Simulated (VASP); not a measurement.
# Rhodium with PBEsol: from relaxation to properties, part 2 of 4

What structure and properties does PBEsol give Rhodium, and how near are they to the measured ones? The start is a cell from a database of measured crystal structures.

VASP 6.6.1; PBEsol; plane waves and PAW (Rh_pv).

Still holding for the runs below: This run has no spin polarisation. Its electron count is odd, so without a moment it is a metal by construction. The k-mesh is coarse for a metal.

So far. Step 2 (Full relaxation (PBEsol)): It ends with forces that vanish by symmetry and a pressure of -0.09 GPa. The volume lies -1.6 % from that of the database's start, part of which can be the thermal and zero-point expansion of its experiment. Step 3 (Second relaxation): It ends with forces that vanish by symmetry and a pressure of 0.02 GPa. The volume moved by only 0.06 %, so the volume is settled.

The database entry behind the starting cell differs from later determinations by our own check (an axis about 0.2 % short against later determinations), so it need not match the best structure at ambient conditions.

## Step 4: Single point with fields (PBEsol)

The relaxed cell gets a fresh self-consistent run, on a basis set for its own volume, to fix the density and to check the remaining stress.

Input file INCAR:

```
SYSTEM = Rh
PREC = Accurate
ENCUT = 400
EDIFF = 1E-06
NELM = 100
ISMEAR = 1
SIGMA = 0.2
LREAL = .FALSE.
ALGO = Normal
GGA = PS
NBANDS = 13
LORBIT = 11
LWAVE = .FALSE.
LCHARG = .TRUE.
ISIF = 2
LELF = .TRUE.
LVHAR = .TRUE.
```

Input file POSCAR:

```
Rh
1.0
    0.0000000000      1.8871058908      1.8871058908
    1.8871058908      0.0000000000      1.8871058908
    1.8871058908      1.8871058908      0.0000000000
Rh
1
Direct
    0.0000000000      0.0000000000      0.0000000000
```

Input file KPOINTS:

```
Automatic mesh
0
Gamma
10 10 10
0 0 0
```

Potentials, in the order of the species: Rh_pv (PBE family, release 64).

Command:

```console
> mpirun -np 2 vasp_std
```

Log:

```text
[banner, memory and clock lines left out]
running    2 mpi-ranks, on    1 nodes
 distrk:  each k-point on    2 cores,    1 groups
 distr:  one band on    1 cores,    2 groups

 POSCAR found type information on POSCAR Rh
 POSCAR found :  1 types and       1 ions
 [... a notice as in an earlier step ...]

 LDA part: xc-table for (Slater+PW92), standard interpolation
|                                                                             |
|           W    W    AA    RRRRR   N    N  II  N    N   GGGG   !!!           |
|           W    W   A  A   R    R  NN   N  II  NN   N  G    G  !!!           |
|           W    W  A    A  R    R  N N  N  II  N N  N  G       !!!           |
|           W WW W  AAAAAA  RRRRR   N  N N  II  N  N N  G  GGG   !            |
|           WW  WW  A    A  R   R   N   NN  II  N   NN  G    G                |
|           W    W  A    A  R    R  N    N  II  N    N   GGGG   !!!           |
|                                                                             |
|     The number of bands has been changed from the values supplied in [...]  |
|     The orbitals not found in the WAVECAR file will be initialized with     |
|     random numbers, which is usually adequate. For correlated               |
|     calculations, however, you should redo the groundstate calculation.     |
|     I found NBANDS = 13. Now, NBANDS = 14.                                  |
|                                                                             |

 POSCAR, INCAR and KPOINTS ok, starting setup
 FFT: planning ... GRIDC
 FFT: planning ... GRID_SOFT
 FFT: planning ... GRID
 WAVECAR not read
 entering main loop
       N       E                     dE             d eps       ncg     rms          rms(c)
DAV:   1     0.958962365450E+02    0.95896E+02   -0.75360E+03  1316   0.934E+02
DAV:   2    -0.753610077702E+01   -0.10343E+03   -0.99153E+02  1484   0.298E+02
DAV:   3    -0.877054282837E+01   -0.12344E+01   -0.12331E+01  1610   0.362E+01
DAV:   4    -0.877490878785E+01   -0.43660E-02   -0.43658E-02  1490   0.219E+00
DAV:   5    -0.877494157475E+01   -0.32787E-04   -0.32786E-04  1550   0.165E-01    0.116E+01
DAV:   6    -0.817456567067E+01    0.60038E+00   -0.94970E-01  1406   0.137E+01    0.371E+00
DAV:   7    -0.815080129276E+01    0.23764E-01   -0.23677E-02  1472   0.185E+00    0.164E+00
DAV:   8    -0.814591441508E+01    0.48869E-02   -0.40809E-03  1412   0.875E-01    0.239E-01
DAV:   9    -0.814571625444E+01    0.19816E-03   -0.10525E-04  1388   0.138E-01    0.194E-02
DAV:  10    -0.814572043093E+01   -0.41765E-05   -0.20082E-06  1406   0.168E-02    0.474E-03
DAV:  11    -0.814572068860E+01   -0.25767E-06   -0.33798E-07   712   0.809E-03
   1 F= -.81457207E+01 E0= -.81452285E+01  d E =-.147658E-02
```

It took 2.2 s on 2 MPI ranks of Intel Xeon 6975P-C (Granite Rapids), shared host; peak memory 0.19 GiB.

Parts of OUTCAR (step 4):

```text
  LATTYP: Found a face centered cubic cell.
 ALAT       =     3.7742117816

The static configuration has the point symmetry O_h .

 Found     47 irreducible k-points:

   k-points           NKPTS =     47   k-points in BZ     NKDIM =     47   number of bands    NBANDS=     14

   NELECT =      15.0000    total number of electrons

 E-fermi :  12.2153

 k-point     1 :       0.0000    0.0000    0.0000
  band No.  band energies     occupation
    ...
      5       8.9648      2.00000
      6       8.9648      2.00000
      7       8.9648      2.00000
      8      11.1609      2.00000
      9      11.1609      2.00000
     10      28.0901      0.00000
     11      32.4828      0.00000
     12      33.6738      0.00000
     13      33.6738      0.00000
     14      33.6738      0.00000

 k-point     2 :       0.1000    0.0000    0.0000
  band No.  band energies     occupation
    ...
      5       8.7936      2.00000
      6       9.1175      2.00000
      7       9.1175      2.00000
      8      11.0808      2.00000
      9      11.0808      2.00000
     10      28.6717      0.00000
     11      31.8197      0.00000
     12      32.4884      0.00000
     13      34.2786      0.00000
     14      34.2786      0.00000

  Total       -0.0008580     -0.0008580     -0.0008580      0.0000000     -0.0000000      0.0000000
  in kB       -0.1022757     -0.1022757     -0.1022757      0.0000000     -0.0000000      0.0000000
  external PRESSURE =      -0.1022757 kB  Pullay stress =       0.0000000 kB

  energy-cutoff  :      400.00
  volume of cell :       13.44
      direct lattice vectors                 reciprocal lattice vectors
     0.000000000  1.887105891  1.887105891    -0.264955985  0.264955985  0.264955985
     1.887105891  0.000000000  1.887105891     0.264955985 -0.264955985  0.264955985
     1.887105891  1.887105891  0.000000000     0.264955985  0.264955985 -0.264955985

 POSITION                                       TOTAL-FORCE (eV/Angst)
 -----------------------------------------------------------------------------------
      0.00000      0.00000      0.00000         0.000000      0.000000     -0.000000
 -----------------------------------------------------------------------------------
    total drift:                                0.000000      0.000000      0.000000

  FREE ENERGIE OF THE ION-ELECTRON SYSTEM (eV)
  ---------------------------------------------------
  free  energy   TOTEN  =        -8.1457206886 eV

  energy  without entropy=       -8.1442441114  energy(sigma->0) =       -8.14522850

[... 7 parts as in an earlier step ...]

[... 4 further parts left out ...]
```

This step gave:

```yaml
scf_cycles: 11
bands: 14
pressure: -0.01023 GPa
```

Valence electrons inside each PAW sphere by angular momentum. Sphere charges, by row:

| atom | s (e) | p (e) | d (e) | tot (e) |
| --- | --- | --- | --- | --- |
| Rh1 | 0.42 | 6.321 | 7.077 | 13.82 |

Electrostatic potential energy in the ac plane of the conventional cell at fractional y = 0.000, with atoms of Rh within 0.2 Å of it. With pseudopotentials it is smooth inside the atoms' cores, unlike the true potential.

Ten even steps from '0' (-71 eV) to '9' (3 eV), each cell a mean:
```
00369999998520
22579999999642
56799988899875
89998755679998
99996421247999
99985200036999
99984100026999
99985210137999
99997533468999
77899877789987
34689999999753
01379999998521
00269999998410
```
Columns run along a (3.8 Å; values clipped at the 3rd and 97th percentile), rows up along c (3.8 Å), edges of the conventional cell, whose origin can differ from the input's. Atoms in or near the plane, at fractional coordinates: Rh at (0.00, 0.00), Rh at (0.50, 0.50).

Valence density in the ac plane of the conventional cell at fractional y = 0.000, with atoms of Rh within 0.2 Å of it. It is the smooth field of the valence electrons, not physical close to the nuclei.

Values in e/Å³, 13 rows by 14 columns, each cell a mean:
```
8.7 7.1 3.9 1.2 0.4 0.2 0.2 0.2 0.2 0.3 0.6 2.2 5.2 8.0
5.5 4.1 2.1 0.7 0.4 0.3 0.3 0.2 0.3 0.3 0.5 1.2 2.9 4.9
2.0 1.4 0.8 0.5 0.4 0.4 0.5 0.5 0.5 0.4 0.4 0.6 1.0 1.7
0.5 0.5 0.4 0.4 0.6 1.1 1.8 2.1 1.5 0.8 0.5 0.4 0.4 0.5
0.2 0.3 0.3 0.5 1.2 3.0 5.0 5.7 4.3 2.1 0.7 0.4 0.3 0.2
0.2 0.2 0.3 0.6 2.2 5.3 8.1 8.8 7.1 4.0 1.2 0.4 0.2 0.2
0.2 0.2 0.3 0.7 2.5 5.9 8.7 9.4 7.8 4.5 1.4 0.4 0.2 0.2
0.2 0.2 0.3 0.5 1.6 4.1 6.6 7.4 5.7 3.0 1.0 0.4 0.3 0.2
0.3 0.3 0.3 0.4 0.8 1.8 3.1 3.5 2.6 1.3 0.6 0.4 0.3 0.3
1.0 0.8 0.5 0.4 0.4 0.6 0.9 1.0 0.8 0.5 0.4 0.4 0.6 0.9
3.7 2.7 1.4 0.6 0.4 0.3 0.3 0.3 0.3 0.3 0.4 0.8 1.9 3.2
7.5 5.9 3.1 1.0 0.4 0.3 0.2 0.2 0.2 0.3 0.5 1.7 4.2 6.8
9.4 7.8 4.5 1.4 0.4 0.2 0.2 0.2 0.2 0.3 0.7 2.5 5.9 8.7
```
Columns run along a (3.8 Å), rows up along c (3.8 Å), edges of the conventional cell, whose origin can differ from the input's. Atoms in or near the plane, at fractional coordinates: Rh at (0.00, 0.00), Rh at (0.50, 0.50).

ELF in the ac plane of the conventional cell at fractional y = 0.000, with atoms of Rh within 0.2 Å of it. It is the smooth field of the valence electrons, not physical close to the nuclei.

Ten even steps from '_' (0.02) to '@' (0.41), each cell a mean:
```
..++@@%%++==========**@@%%--
%%@@%%**++++====++++**##@@%%
@@%%******++++**++++****##%%
**++++****##@@@@%%##****++++
==++++++##@@%%%%%%%%**++++==
======**@@%%--..++@@%%++====
======**@@##..__--@@%%++====
====++**%%%%**==##@@##++++==
++++++**##%%@@@@@@##****++++
####********####**********##
@@@@%%****++++++++++****%%@@
==##@@##++++======++**%%@@**
__--@@%%++==========**@@##..
```
Columns run along a (3.8 Å), rows up along c (3.8 Å), edges of the conventional cell, whose origin can differ from the input's. Atoms in or near the plane, at fractional coordinates: Rh at (0.00, 0.00), Rh at (0.50, 0.50).

In this run the pressure is -0.01 GPa, small enough to go on; single stress components reach 0.01 GPa.

## Step 5: Band structure (PBEsol)

The mesh alone shows little of the dispersion and can miss band extrema, so KPOINTS_OPT adds a path through the symmetry points after the self-consistent cycle.

Input file INCAR:

```
SYSTEM = Rh
PREC = Accurate
ENCUT = 400
EDIFF = 1E-06
NELM = 100
ISMEAR = 1
SIGMA = 0.2
LREAL = .FALSE.
ALGO = Normal
GGA = PS
NBANDS = 18
LORBIT = 11
LWAVE = .FALSE.
LCHARG = .FALSE.
KPAR = 2
```

POSCAR is that of step 4.

KPOINTS is that of step 4.

Input file KPOINTS_OPT:

```
Line mode
16
Line-mode
Reciprocal
  0.00000000   0.00000000   0.00000000 GAMMA
  0.50000000   0.00000000   0.50000000 X

  0.50000000   0.00000000   0.50000000 X
  0.50000000   0.25000000   0.75000000 W

  0.50000000   0.25000000   0.75000000 W
  0.37500000   0.37500000   0.75000000 K

  0.37500000   0.37500000   0.75000000 K
  0.00000000   0.00000000   0.00000000 GAMMA

  0.00000000   0.00000000   0.00000000 GAMMA
  0.50000000   0.50000000   0.50000000 L

  0.50000000   0.50000000   0.50000000 L
  0.62500000   0.25000000   0.62500000 U

  0.62500000   0.25000000   0.62500000 U
  0.50000000   0.25000000   0.75000000 W

  0.50000000   0.25000000   0.75000000 W
  0.50000000   0.50000000   0.50000000 L

  0.50000000   0.50000000   0.50000000 L
  0.37500000   0.37500000   0.75000000 K

  0.62500000   0.25000000   0.62500000 U
  0.50000000   0.00000000   0.50000000 X
```

Command:

```console
> mpirun -np 2 vasp_std
```

Log:

```text
[... set-up lines as in an earlier step ...]
 entering main loop
       N       E                     dE             d eps       ncg     rms          rms(c)
DAV:   1     0.106952336498E+03    0.10695E+03   -0.68080E+03  1732   0.744E+02
DAV:   2    -0.686639644963E+01   -0.11382E+03   -0.10781E+03  1832   0.259E+02
DAV:   3    -0.876935672918E+01   -0.19030E+01   -0.18975E+01  1900   0.356E+01
DAV:   4    -0.877491557548E+01   -0.55588E-02   -0.55584E-02  1870   0.195E+00
DAV:   5    -0.877494173789E+01   -0.26162E-04   -0.26161E-04  1842   0.118E-01    0.116E+01
DAV:   6    -0.817464191055E+01    0.60030E+00   -0.56884E-01  1752   0.106E+01    0.370E+00
DAV:   7    -0.815080919914E+01    0.23833E-01   -0.14899E-02  1864   0.150E+00    0.164E+00
DAV:   8    -0.814596343933E+01    0.48458E-02   -0.38563E-03  1816   0.697E-01    0.275E-01
DAV:   9    -0.814571674579E+01    0.24669E-03   -0.10838E-04  1820   0.116E-01    0.167E-02
DAV:  10    -0.814572044071E+01   -0.36949E-05   -0.16836E-06  1742   0.130E-02    0.511E-03
DAV:  11    -0.814572069356E+01   -0.25285E-06   -0.30759E-07   992   0.686E-03
   1 F= -.81457207E+01 E0= -.81452285E+01  d E =-.147657E-02
 Start KPOINTS_OPT (optional k-point list driver)
k-point batch [1-47\160]
       N       E                     dE             ncg
DAV:   1    -0.585764922262E+03   -0.28608E+05     1732
DAV:   2    -0.607669538610E+04   -0.54909E+04     1908
DAV:   3    -0.617128480659E+04   -0.94589E+02     1890
DAV:   4    -0.617158356508E+04   -0.29876E+00     1926
DAV:   5    -0.617158510053E+04   -0.15354E-02     1878
DAV:   6    -0.617158511296E+04   -0.12430E-04     1980
DAV:   7    -0.617158511307E+04   -0.11043E-06     1482
[...]
k-point batch [142-160\160]
       N       E                     dE             ncg
DAV:   1     0.175010323901E+05   -0.13681E+05      732
DAV:   2     0.153947952475E+05   -0.21062E+04      756
DAV:   3     0.153608186359E+05   -0.33977E+02      762
DAV:   4     0.153607248924E+05   -0.93744E-01      780
DAV:   5     0.153607244357E+05   -0.45667E-03      762
DAV:   6     0.153607244324E+05   -0.33018E-05      802
DAV:   7     0.153607244324E+05   -0.24736E-07      608
```

Elapsed: 4.6 s, on 2 MPI ranks; peak memory 0.23 GiB; 8.1 s of CPU time.

From OUTCAR (step 5):

```text
   k-points           NKPTS =     47   k-points in BZ     NKDIM =     47   number of bands    NBANDS=     18

   NELECT =      15.0000    total number of electrons

 E-fermi :  12.2153

 k-point     1 :       0.0000    0.0000    0.0000
  band No.  band energies     occupation
    ...
      5       8.9648      2.00000
      6       8.9648      2.00000
      7       8.9648      2.00000
      8      11.1609      2.00000
      9      11.1609      2.00000
     10      28.0901      0.00000
     11      32.4828      0.00000
     12      33.6738      0.00000
     13      33.6738      0.00000
     14      33.6738      0.00000
    ...

  Total       -0.0009928     -0.0009928     -0.0009928     -0.0000000     -0.0000000      0.0000000
  in kB       -0.1183439     -0.1183439     -0.1183439     -0.0000000     -0.0000000      0.0000000
  external PRESSURE =      -0.1183439 kB  Pullay stress =       0.0000000 kB

 POSITION                                       TOTAL-FORCE (eV/Angst)
 -----------------------------------------------------------------------------------
      0.00000      0.00000      0.00000         0.000000      0.000000      0.000000
 -----------------------------------------------------------------------------------
    total drift:                                0.000000     -0.000000     -0.000000

  FREE ENERGIE OF THE ION-ELECTRON SYSTEM (eV)
  ---------------------------------------------------
  free  energy   TOTEN  =        -8.1457206936 eV

  energy  without entropy=       -8.1442441190  energy(sigma->0) =       -8.14522850

[... 11 parts as in an earlier step ...]

[... 5 further parts left out ...]
```

Spin-orbit coupling is off here; it would split degenerate levels.

Numbers from this step:

| Item | Value |
| --- | --- |
| bands | 18 |
| pressure | -0.01183 GPa |

The electronic bands at the labelled points (eV, zero at the Fermi level; # counts the bands kept in this run, so #1 is VASP's band 4):

| point | #1 | #2 | #3 | #4 | #5 | #6 |
| --- | --- | --- | --- | --- | --- | --- |
| Γ | -8.26 | -3.25 | -3.25 | -3.25 | -1.05 | -1.05 |
| 0.53 of the way | -5.81 | -5.07 | -1.89 | -1.36 | -1.36 | -0.22 |
| X | -6.60 | -6.23 | 0.55 | 0.99 | 0.99 | 3.17 |
| 0.53 of the way | -5.97 | -5.58 | -1.64 | -0.35 | 0.99 | 6.29 |
| W | -5.26 | -4.00 | -4.00 | -1.29 | 0.99 | 9.70 |
| 0.53 of the way | -5.51 | -4.86 | -2.80 | -0.98 | 0.68 | 8.33 |
| K | -5.77 | -4.99 | -2.20 | -0.75 | 0.35 | 7.94 |
| 0.53 of the way | -5.66 | -4.17 | -2.99 | -2.15 | -1.97 | 0.47 |
| Γ | -8.26 | -3.25 | -3.25 | -3.25 | -1.05 | -1.05 |
| 0.47 of the way | -6.56 | -3.51 | -2.86 | -2.86 | -0.99 | -0.99 |
| L | -6.40 | -3.32 | -3.32 | 0.56 | 0.56 | 0.59 |
| 0.47 of the way | -5.63 | -4.01 | -2.54 | -2.30 | 0.40 | 4.43 |
| U | -5.77 | -4.99 | -2.20 | -0.75 | 0.35 | 7.94 |
| 0.53 of the way | -5.45 | -4.80 | -2.95 | -1.04 | 0.75 | 8.45 |
| W | -5.26 | -4.00 | -4.00 | -1.29 | 0.99 | 9.70 |
| 0.53 of the way | -5.36 | -4.26 | -2.66 | -2.26 | 0.37 | 5.10 |
| L | -6.40 | -3.32 | -3.32 | 0.56 | 0.56 | 0.59 |
| 0.53 of the way | -5.48 | -4.14 | -2.57 | -2.32 | 0.36 | 5.01 |
| K | -5.77 | -4.99 | -2.20 | -0.75 | 0.35 | 7.94 |
| jump to U | -5.77 | -4.99 | -2.20 | -0.75 | 0.35 | 7.94 |
| 0.47 of the way | -6.30 | -5.87 | -0.60 | 0.08 | 0.80 | 5.21 |
| X | -6.60 | -6.23 | 0.55 | 0.99 | 0.99 | 3.17 |

The electronic bands as a text plot (rows in eV, shown from -8.0 to 8.0 only):

```
    7.7 |                *                    **
    7.0 |           *                               *       * *
    6.3 |                 *                  *
    5.7 |
    5.0 |          *                                 *     *   *
    4.3 |                  *                *
    3.7 |         *                                   *         *
    3.0 |        *          *              *              *
    2.3 |       *                                      * *
    1.7 |
    1.0 |       ********     *            *      ***           **
    0.3 |      *****    **              *********   *************
   -0.3 |   ****          *   **       *                      **
   -1.0 |***  *    ******* **   ******* *  *  ******   * *   *
   -1.7 | ** *            ** ***             *      * *   * * *
   -2.3 |   *       *   *   ****       *    * ***    *     * *
   -3.0 |***           * **  *************** *        ***** *
   -3.7 | **         **    **  **  ***    **     * ** ** **
   -4.3 |   *        **  ** ***             **   *****     **
   -5.0 |    *      * *** ** *                *******        *
   -5.7 |    ***   *** ***                  *****    **   ******
   -6.3 |   *  *****          *       ******           ***    ***
   -7.0 |                      *     *
   -7.7 | **                    *   *
         Γ       X    W  K        Γ      L     U  W     L   K|U X
```

There is no gap at this level.

## Correction: too low a cutoff for the pressure

The scan discussed here is shown in a later part, not in this one.

This study has ENCUT = 400 eV for its scan of the volume. The stress converges more slowly with the cutoff than energy differences do. VASP takes it at a fixed set of plane waves, and what an incomplete set leaves out, the Pulay stress, makes the pressure too low and a relaxed cell too small. VASP doesn't warn of that. The scan shows it: its pressures should equal -dE/dV of its own energies, but lie 1.4 GPa below on average.

The scan's 7 single points are repeated at higher cutoffs. Changes from the first run's INCAR to the rerun's:

```diff
-ENCUT = 400
+ENCUT = 680
```

Started by `mpirun -np 2 vasp_std`, the last run ends with:

```text
DAV:   9    -0.811259413672E+01    0.26849E-03   -0.58533E-04  1557   0.352E-01    0.220E-02
DAV:  10    -0.811259643167E+01   -0.22949E-05   -0.80284E-06  1448   0.356E-02    0.743E-03
DAV:  11    -0.811259671081E+01   -0.27915E-06   -0.13837E-06  1153   0.159E-02
   1 F= -.81125967E+01 E0= -.81121172E+01  d E =-.143841E-02
```

The runs side by side (E is the free energy, in a Birch-Murnaghan fit):

| run | ENCUT (eV) | pressure less -dE/dV (GPa) | volume at zero pressure (Å³/atom) | volume at the energy's minimum (Å³/atom) | wall time |
| --- | --- | --- | --- | --- | --- |
| first runs | 400 | -1.35 | 13.440 | 13.502 | 13 s on 2 ranks, 7 runs |
| the same again | 400 | -1.35 | 13.440 | 13.502 | 15 s on 2 ranks, 7 runs |
| test | 520 | -0.13 | 13.494 | 13.500 | 15 s on 2 ranks, 7 runs |
| rerun | 680 | -0.07 | 13.497 | 13.500 | 20 s on 2 ranks, 7 runs |

The last two rows agree within 0.003 Å³/atom and 0.06 GPa, so the tabulated values have converged to about that. The first runs were on 2 MPI ranks of Intel Xeon 6975P-C (Granite Rapids), shared host. The later ones used another build of VASP 6.6.1, on AMD EPYC (Zen 3 and Zen 4) in virtual machines on shared hosts, so their times compare only roughly.

At the higher cutoff the two pressures agree within 0.08 GPa on average. The volume at zero pressure goes from 13.440 to 13.497 Å³/atom, while the volume at the energy's minimum goes from 13.502 to 13.500 Å³/atom. So pressures above at the first cutoff are too low by about 1.3 GPa, and a cell relaxed on them is too small by about 0.4 % in volume. The properties computed on that cell weren't redone in this section.

(Continued in part 3 of 4.)

[Lines on the potential files, build, host, timing and source positions are cut from VASP's logs without a mark.]

[Logs are printed without paths, hosts, clocks, repeated set-up lines and the standing remarks that a program may print on its own settings, such as how far it seeks lower states.]

[Hosts, paths, dates, database ids (printed as entryN), source tags and the programs' standing remarks are cut or masked in the printed files.]

[In band tables of VASP the shares of atoms and orbitals are scaled to a sum of 1 inside the atoms' spheres.]
